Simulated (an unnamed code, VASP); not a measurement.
# WS2 (Tungstenite) in two plane-wave programs, part 2 of 2

Aim: how closely do two programs agree when they are given the same cell, functional and k mesh? The cell is taken from a series of runs on this material, whose earlier steps may have relaxed, scaled, displaced or heated it; both programs get it as it stands.

VASP 6.6.1 and the unnamed code.

So far: Starting point; VASP: G0W0 gap, HSE06 form with 10 % exact exchange, screening 0.2078 1/A with an exact-exchange share of 0.1.

### Step 3. The unnamed code: G0W0 gap, HSE06 form with 10 % exact exchange, screening 0.2078 1/A with an exact-exchange share of 0.1

Level of this step: the unnamed code beside VASP: G0W0 on Kohn-Sham DFT, plane waves, HSE06 form with 10 % exact exchange, screening 0.2078 1/A (unnamed code).

The unnamed code runs on its default PAW (the set named soft_2) files.

The same cell, functional and mesh now go to the unnamed code, which takes its cutoff from its data sets.

input.yaml reads:

```yaml
crystal:
  lattice:
    - [3.18, 0.0, 0.0]
    - [-1.59, 2.753960784, 0.0]
    - [0.0, 0.0, 12.5]
  atoms:
    - { symbol: W, position: [0.3333333333, 0.6666666667, 0.25] }
    - { symbol: W, position: [0.6666666667, 0.3333333333, 0.75] }
    - { symbol: S, position: [0.3333333333, 0.6666666667, 0.625] }
    - { symbol: S, position: [0.6666666667, 0.3333333333, 0.125] }
    - { symbol: S, position: [0.3333333333, 0.6666666667, 0.875] }
    - { symbol: S, position: [0.6666666667, 0.3333333333, 0.375] }
kpoints:
  mp_grid: { grid: [6, 6, 2] }
hamiltonian:
  xc:
    exchange: pbe
    correlation: pbe
    exx: { coeff: 0.1, omega: 0.2078 }
scf:
  occupations: { method: fixed }
gw:
  n_empty_bands: 456
  ecut_chi: 150.0
  qp_bands: [v2, c2]
  qp_kpoints: band_edges
  screening: { model: contour_deformation }
```

Launch:

```console
dft run input.yaml --threads 3 --pin off --max-ram 64512MiB --backend cuda --devices 1 --max-vram 24GiB --events-out ev --progress --plain --runs-dir out
```

Numbers of over 12 decimals in the logs are rounded to 6 here.

Log:

```text
GPUs: using 1 of 1 available (devices: 1).
Engine: dft, x86_64-unknown-linux-gnu
Pseudopotentials: kind: paw
Pseudopotential: W, paw, valence charge 14, recommended cutoff 420 eV (normal), W.paw
Pseudopotential: S, paw, valence charge 6, recommended cutoff 420 eV (normal), S.paw
Functional definition: unnamed
  parameter a_1 = 0.1
  parameter omega_1 = 0.2078/angstrom
  exchange = pbe_x + (-a_1)*pbe_x_sr(omega_1) + a_1*exact_x_sr(omega_1)
  correlation = pbe_c
davidson cushion auto → on  (no smearing: the cushion is to keep the highest requested band from converging to the state above it; pin scf.eigensolver.cushion to override)
device memory: the entry about to start is reckoned to put 1.1 GiB on a device that reports 59.7 GiB free (of which the cap on the GPU budget leaves the run 24.0 GiB)
GPU FFT provider: cuFFT
GPU libraries: cuBLAS 13.8.2, cuFFT 12.4.0, cuSOLVER 12.3.4
Crystal: 6 atoms, lattice volume = 109.470 Å³
Basis set: ecut = 420 eV, 2129 PW (Γ)
Bands: 32, of which v1, the nominal top of the filled ones, is band 26 counted from 1 (25 counted from 0)
Symmetry: 24 space group operations
Space group: P63/mmc (ITA 194), of the structure as read, at distance tolerance 4.8e-5 Å
k-points: 14 of 72
Non-local potential: W, projectors of the file, l = 0: 3, l = 1: 2, l = 2: 2, l = 3: 1
Non-local potential: S, projectors of the file, l = 0: 2, l = 1: 2, l = 2: 2
PAW form: soft (Blöchl's): semilocal exchange-correlation on the pseudo side does not see the compensation charge
PAW frozen core: W, regenerated for the run's functional, and the local potential with it (the file was generated under x = pbe(κ = 0.804, μ = 0.219515), c = pbe(β = 0.066725))
PAW frozen core: S, regenerated for the run's functional, and the local potential with it (the file was generated under x = pbe(κ = 0.804, μ = 0.219515), c = pbe(β = 0.066725))
PAW one-centre angular grid: W, 590 points (default); XC on 64 Gauss nodes
PAW one-centre angular grid: S, 110 points (default); XC on 64 Gauss nodes
Initial density: superposition of atomic densities (neutral atoms: chi_scale 0, normalization atom), corrected by the library's trained network
Initial wavefunctions: pseudopotential atomic-orbital guess
GPU buffer pool allocated for 51840 grid points (all kernels)
GPU transforms: local potential and band sums: pruned to the plane-wave sphere, on 24×24×90
Functional: x = pbe(κ = 0.804, μ = 0.219515), c = pbe(β = 0.066725), warm-up for x = pbe(κ = 0.804, μ = 0.219515) + 0.1 (exact − pbe) at short range (hse, ω = 0.2078 Å⁻¹), c = pbe(β = 0.066725)
SCF iter   1: F=—  HF=-24382.778843 eV  |F-HF|=—  |Δ(HF+E_count)|=         —  Δρ=4.98e-3  dr2=8.35e-3  ethr=1.77e-3  ⟨swp⟩=6.4  Hψ=1970  notcnv=0
preconditioner: auto → none  [insulator: Δε(μ)=1.036 eV  Ē_g=8.397 eV  n_scr=26 (ndim 8)  ℏωp=21.3 eV  f_vac=0.025]
SCF iter   2: F=—  HF=-24382.787580 eV  |F-HF|=—  |Δ(HF+E_count)|=   8.74e-3  Δρ=2.63e-3  dr2=4.61e-3  ethr=1.61e-5  ⟨swp⟩=4.4  Hψ=1430  notcnv=0
SCF iter   3: F=—  HF=-24382.792428 eV  |F-HF|=—  |Δ(HF+E_count)|=   4.85e-3  Δρ=2.20e-3  dr2=1.43e-2  ethr=8.87e-6  ⟨swp⟩=4.0  Hψ=1341  notcnv=0  recentre
iter 4 solved again at ethr=1.70e-7 eV; its pass at ethr=8.87e-6 eV (dr2=8.82e-5 eV) is discarded
SCF iter   4: F=-24382.791135 eV  HF=-24382.791070 eV  |F-HF|=6.49e-5  |Δ(HF+E_count)|=   1.36e-3  Δρ=4.03e-4  dr2=9.16e-5  ethr=1.70e-7  ⟨swp⟩=3.0  Hψ=2343  notcnv=0
SCF 1 stopped early in 4 iterations: F = -24382.791135 eV  dr2 = 9.16e-5
  greatest PAW one-centre occupation: 0.999 electrons in one spin orbital (limit 2), on the W atom at site 1 (counted from 0), in its partial waves of l = 0
device memory: the entry about to start is reckoned to put 1.7 GiB (of the 1.8 GiB reckoned in all, the device holds 0.1 GiB already) on a device that reports 59.6 GiB free (of which the cap on the GPU budget leaves the run 23.9 GiB)
GPU FFT provider: cuFFT
GPU libraries: cuBLAS 13.8.2, cuFFT 12.4.0, cuSOLVER 12.3.4
Initial density: handed on by an earlier stage of this run
Initial wavefunctions: those handed on with the density
GPU buffer pool allocated for 51840 grid points (all kernels)
GPU transforms: local potential and band sums: pruned to the plane-wave sphere, on 24×24×90
Functional: x = pbe(κ = 0.804, μ = 0.219515) + 0.1 (exact − pbe) at short range (hse, ω = 0.2078 Å⁻¹), c = pbe(β = 0.066725)
Exchange kernel: α = 0.1000, screened, ω = 0.2078 Å⁻¹, Wigner–Seitz truncation, v(0) = 1045.1350 eV·Å³, q-mesh 6×6×2, nearest image of the exchange supercell L = 19.08 Å, pair-density grid 15×15×54, without the augmentation charges, whose exchange is taken in its separable form by FFT convolution over the k-point mesh (sized by the pseudopotential files, 20×20×90 at the most), smooth part of the exact exchange by density-matrix convolution in up to 3.06 GiB of GPU memory as planned if the GPU has room (build and FFT work areas not counted)
[...]
Frozen-core exchange: fock
SCF iter   1: F=—  HF=-24384.387826 eV  |F-HF|=—  |Δ(HF+E_count)|=         —  Δρ=9.57e-6  dr2=1.38e-7  ethr=4.85e-9  ⟨swp⟩=3.0  Hψ=1187  notcnv=0
preconditioner: auto → none  [insulator: Δε(μ)=1.252 eV  Ē_g=8.952 eV  n_scr=26 (ndim 8)  ℏωp=21.3 eV  f_vac=0.022]
iter 2 solved again at ethr=8.40e-12 eV; its pass at ethr=2.61e-10 eV (dr2=4.37e-9 eV) is discarded
[...]
Exchange-term sweep: 12 of 14 (spin, k) points
Exchange-term sweep: 13 of 14 (spin, k) points
Exchange-term sweep: 14 of 14 (spin, k) points
G₀W₀ screening: q 1/14
[... further progress lines ...]
hybrid SCF converged: 2 outer / 10 inner (+4 warm-up), last move |dexx| = 6.97e-9 eV, tail = 1.05e-8 eV
Stability not checked: this state was not tested for a lower state beside it, because the functional holds exact exchange (a hybrid, or Hartree-Fock), whose exchange loop this test does not read (fock_operator; see scf.lower_state_search)
Free energy (F): -24384.387826 eV
Frozen-core exchange: fock
Harris-Foulkes:  -24384.387826 eV  (|F-HF|=1.67e-9)
Internal energy: -24384.387826 eV  (E = F + TS)
E sigma→0 (E₀):  -24384.387826 eV
Fermi energy:    11.138443 eV
--- Per-component energies (eV) ---
  E_band       = -431.517269
  E_kinetic    = 1330.603256
  E_local      = -3633.937163  (includes V_loc(G=0)·N_el)
  E_nonlocal   = 115.169589
  E_hartree    = 1445.029761
  E_xc         = -849.625069
  E_vxc        = -762.667020  (∫ρ·V_xc dr)
  E_exx        = -50.640473  (= α·E_x^exact, valence–valence)
  E_paw        = -19550.715032  (= ΣΔE_a)
  E_vpaw       = -269.464573  (= ΣTr[D̂ρ^β])
  E_aug_tail   = -0.000118  (compensation charges beyond the density's cutoff)
  E_ewald      = -3187.763116
  E_core_change = -2.509460  (= ΣΔE_core)
  E_smearing   = -0.000000  (= −TS)
  E_closure    = -0.000000  (closes the sum)
  Σ components = -24384.387826   (vs F -24384.387826, Δ=-3.64e-12)
--- Band table (eV; the first three rows and the last of 14) ---
  k-point 0: bands = [... 22 lower, 8.7652, 9.4432, 10.0068, 11.1384, 13.6532, 13.6532, 13.6616]
  k-point 1: bands = [... 22 lower, 8.7426, 8.7426, 10.8159, 10.8159, 13.6490, 13.6490, 13.6490]
  k-point 2: bands = [... 22 lower, 8.6854, 9.5307, 9.9097, 10.2945, 12.9418, 13.3725, 13.5117]
  k-point 13: bands = [... 22 lower, 7.9167, 7.9167, 10.4638, 10.4638, 12.4876, 12.4876, 14.0798]
  guard bands above this table: 3 of the run's 32 bands. The solve was not asked for them (output.publish_guard_bands: true or output.eigenvalues: true publishes all)
--- G₀W₀: contour deformation, 7 samples at zero and on the imaginary axis and 1 off it, 72 q-points, 456 empty bands' worth ---
  eigenvalues of the whole cell's RPA ε∞ on this k-mesh (on a slab, of 1 + 4πα/V) = 5.0406, 12.6908, 12.6908; static W/v taken at q = 0 is 0.080848
  bands read: the sum over 482 bands ends inside a degenerate multiplet in 1 slot, whose members it reads at an even weight; the widest, k=12: bands 482 to 483 (counted from 1) at 1/2 each
  gw.qp_kpoints: band_edges: 10 of 14 stored k-points solved, in 1 pass; an edge of the gap read off the rows below is read off those points alone
    valence top: of the k-points left out ik 6 came nearest to being solved in a further pass, in band 26 (counted from 1, as in the quasiparticle table): it holds the edge there only if its correction is more favourable than any solved in that band by at least 1.587 eV; those differ by 0.033 eV
    conduction bottom: of the k-points left out ik 4 came nearest to being solved in a further pass, in band 27 (counted from 1, as in the quasiparticle table): it holds the edge there only if its correction is more favourable than any solved in that band by at least 0.664 eV; those differ by 0.118 eV
    ik  band        ε_KS         Σx   Σc(E_QP)       V_xc       Z   E_QP_lin       E_QP  E_QP is
     0    25     10.0068   -18.1900     0.8711   -17.0852  0.7599     9.7724     9.7732  root
     0    26     11.1384   -19.4479     0.4234   -18.8289  0.7635    10.9425    10.9428  root
     0    27     13.6532   -13.6489    -4.3235   -18.1695  0.7654    13.8508    13.8502  root
     0    28     13.6532   -13.6489    -4.3235   -18.1695  0.7654    13.8508    13.8502  root
     1    25     10.8159   -19.1314     0.6537   -18.2592  0.7638    10.5969    10.5974  root
     1    26     10.8159   -19.1314     0.6537   -18.2592  0.7638    10.5969    10.5974  root
     1    27     13.6490   -13.6067    -4.3087   -18.1074  0.7651    13.8416    13.8410  root
     1    28     13.6490   -13.6067    -4.3087   -18.1074  0.7651    13.8416    13.8410  root
     2    25      9.9097   -18.8147     0.9760   -17.6302  0.7581     9.7006     9.7012  root
     2    26     10.2945   -19.1482     0.8059   -18.1413  0.7614    10.0931    10.0935  root
     2    27     12.9418   -13.1057    -3.9944   -17.1865  0.7671    13.0283    13.0281  root
     2    28     13.3725   -14.0043    -4.0674   -18.2065  0.7577    13.5076    13.5073  root
     3    25     10.2188   -19.1639     0.9067   -18.0479  0.7609    10.0090    10.0095  root
     3    26     10.2188   -19.1639     0.9067   -18.0479  0.7609    10.0090    10.0095  root
     3    27     13.2166   -13.4883    -4.1184   -17.7188  0.7640    13.3288    13.3285  root
     3    28     13.2166   -13.4883    -4.1184   -17.7188  0.7640    13.3288    13.3285  root
     8    25      9.5364   -19.4273     1.1603   -18.0732  0.7552     9.3420     9.3426  root
     8    26      9.5715   -19.4715     1.1366   -18.1497  0.7547     9.3859     9.3864  root
     8    27     12.3902   -12.8443    -3.8074   -16.7312  0.7740    12.4697    12.4696  root
     8    28     13.1612   -14.0859    -4.2189   -18.4509  0.7608    13.3076    13.3073  root
     9    25      9.5584   -19.4566     1.1468   -18.1200  0.7550     9.3680     9.3686  root
     9    26      9.5584   -19.4566     1.1468   -18.1200  0.7550     9.3680     9.3686  root
     9    27     12.7551   -13.3863    -3.9843   -17.4819  0.7696    12.8665    12.8663  root
     9    28     12.7551   -13.3863    -3.9843   -17.4819  0.7696    12.8665    12.8663  root
[...]
12    25     10.3852   -18.6547     0.4714   -17.9707  0.7667    10.1720    10.1725  root
    12    26     10.5573   -19.0836     0.4017   -18.4860  0.7664    10.3611    10.3615  root
    12    27     12.4874   -15.6446    -3.8643   -19.6708  0.7643    12.6496    12.6492  root
    12    28     12.4874   -15.6446    -3.8643   -19.6708  0.7643    12.6496    12.6492  root
    13    25     10.4638   -18.8290     0.4347   -18.1893  0.7666    10.2584    10.2588  root
    13    26     10.4638   -18.8290     0.4347   -18.1893  0.7666    10.2584    10.2588  root
    13    27     12.4876   -15.6505    -3.8643   -19.6768  0.7642    12.6499    12.6496  root
    13    28     12.4876   -15.6505    -3.8643   -19.6768  0.7642    12.6499    12.6496  root
```

Run time: 57 s. Hardware: 1 × NVIDIA H100 80GB HBM3 (shared by up to 3 runs) with 3 threads of AMD EPYC 7R13 (Zen 3), shared host; peak memory 2.2 GiB.

### Step 4. Side by side

Known differences besides the potentials themselves: exact exchange at q = 0 is treated differently, which shows on coarse meshes; VASP keeps PBE cores, the unnamed code makes them for the functional; fixed occupations in the unnamed code, narrow Gaussian smearing in VASP; the cutoff is 420 eV in the unnamed code and 340 eV in VASP; the unnamed code integrates over frequency by contour deformation, VASP on a grid of NOMEGA points; the unnamed code's G0W0 levels solve the quasiparticle equation, VASP's are linearised. Total energies have different zeros and are not compared.

The two programs side by side:

| quantity | unnamed code | VASP | difference |
| --- | --- | --- | --- |
| G0W0 gap on the mesh (eV) | 1.53 | 1.62 | -0.10 |
| Kohn-Sham gap under it (eV) | 1.25 | 1.25 | 0.00 |

VASP's log warns that its frequency grid doesn't suit quasiparticle energies on this mesh.

### Step 5. Outcome

```yaml
difference_in_g0w0_gap_on_the_mesh_g0w0_gap_hse06_form_with_10_exact_exchange_screening_0p2078_1_a_with_an_exact_exchange_share_of_0p1: -0.097 eV
```

What this shows: The difference in G0W0 gap on the mesh is -0.097 eV (G0W0 gap, HSE06 form with 10 % exact exchange, screening 0.2078 1/A with an exact-exchange share of 0.1). Such differences can come from data sets, numerical settings and the points named under the comparisons, not from the functional's error against experiment.

### Rerun on a finer frequency grid

The run discussed here is from an earlier part, so its input isn't shown above.

One thing was left open. The log of VASP's G0W0 run says:

```text
 -----------------------------------------------------------------------------
|                                                                             |
|           W    W    AA    RRRRR   N    N  II  N    N   GGGG   !!!           |
|           W    W   A  A   R    R  NN   N  II  NN   N  G    G  !!!           |
|           W    W  A    A  R    R  N N  N  II  N N  N  G       !!!           |
|           W WW W  AAAAAA  RRRRR   N  N N  II  N  N N  G  GGG   !            |
|           WW  WW  A    A  R   R   N   NN  II  N   NN  G    G                |
|           W    W  A    A  R    R  N    N  II  N    N   GGGG   !!!           |
|                                                                             |
|     Automatic setting of frequency mesh for GW failed. Frequency mesh       |
|     properly not suitable for determining QP energies. Consider             |
|     increasing number of kpoints.                                           |
|                                                                             |
 -----------------------------------------------------------------------------
```

With NOMEGA = 64 and the range left to VASP, the grid reaches 238 eV, and near 10 eV its points lie 0.74 eV apart. Its first step, 0.84 eV, is too large beside a starting gap of 1.25 eV. The warning suggests more k points, but the grid itself can be refined on the same mesh. A coarse grid also brings a wide broadening, because the default CSHIFT goes as OMEGAMAX/NOMEGA, and that shifts the quasiparticle levels.

The cure is more frequencies, with the end of the grid's dense part (OMEGAMAX) set by hand. CSHIFT is fixed as well, or the broadening would change with every grid. After a fresh ground state and empty bands, the GW step runs with these changes:

```diff
-NOMEGA = 64
+NOMEGA = 384
+MAXMEM = 1400
+OMEGAMAX = 30
+CSHIFT = 0.2
```

MAXMEM only caps each rank's memory. Started by `mpirun -np 8 vasp_std`, it gives these band edges in OUTCAR:

```text
 k-point   1 :       0.0000    0.0000    0.0000
  band No.  KS-energies  QP-energies   sigma(KS)   V_xc(KS)     V^pw_x(r,r')   Z            occupation Imag(sigma)
    ...
     26       7.3557       7.1935     -15.4925     -15.2810     -15.9079       0.7668       2.0000       0.0029
    ...
 k-point   5 :       0.1667    0.1667    0.0000
  band No.  KS-energies  QP-energies   sigma(KS)   V_xc(KS)     V^pw_x(r,r')   Z            occupation Imag(sigma)
    ...
     27       8.6085       8.7192     -13.5625     -13.7048      -9.8183       0.7773       0.0000      -0.0442
```

The series that tests it:

| run | NOMEGA | OMEGAMAX (eV) | CSHIFT (eV) | spacing near 10 eV (eV) | grid warning | gap (eV) |
| --- | --- | --- | --- | --- | --- | --- |
| first run | 64 | default | default | 0.74 | yes | 1.623 |
| the same again | 64 | default | default | 0.74 | yes | 1.623 |
| test | 192 | 30 | 0.4 | 0.30 | no | 1.538 |
| test | 192 | 30 | 0.2 | 0.30 | no | 1.530 |
| rerun | 384 | 30 | 0.2 | 0.15 | no | 1.526 |

Doubling the grid from 192 to 384 points moves the gap by 4 meV, and the warning is gone. Halving the broadening from 0.4 to 0.2 eV moves it by 8 meV. That leaves about 0.02 eV of doubt from the frequency integration. The first run was on 8 MPI ranks of AMD EPYC 9R14 (Zen 4), shared host. The new runs used another build of VASP 6.6.1, on 8 MPI ranks of AMD EPYC (Zen 3) in a virtual machine, shared host.

The quasiparticle gap on this mesh is 1.53 eV, not 1.62 eV: the first grid put it 0.10 eV (6 %) too high. The GW correction to the starting gap is +0.27 eV in place of +0.37 eV. Anything else that rests on VASP's first quasiparticle levels still carries the first grid's error. The reruns keep the bands, response cutoff and k mesh of the first, so they say nothing about convergence in those.

Beside the unnamed code, whose run is unchanged:

| quantity (eV) | unnamed code | VASP, first | VASP, rerun | difference, first | difference, rerun |
| --- | --- | --- | --- | --- | --- |
| G0W0 gap | 1.53 | 1.62 | 1.53 | -0.10 | 0.00 |

The two programs' G0W0 gaps were 0.10 eV apart, and now agree to 0.01 eV. Most of the first difference came from VASP's frequency grid.

[Lines on the potential files, build, host, timing and source positions are cut from VASP's logs without a mark.]

[Logs are printed without paths, hosts, clocks, repeated set-up lines and the standing remarks that a program may print on its own settings, such as how far it seeks lower states.]

[Hosts, paths, dates, database ids (printed as entryN), source tags and the programs' standing remarks are cut or masked in the printed files.]
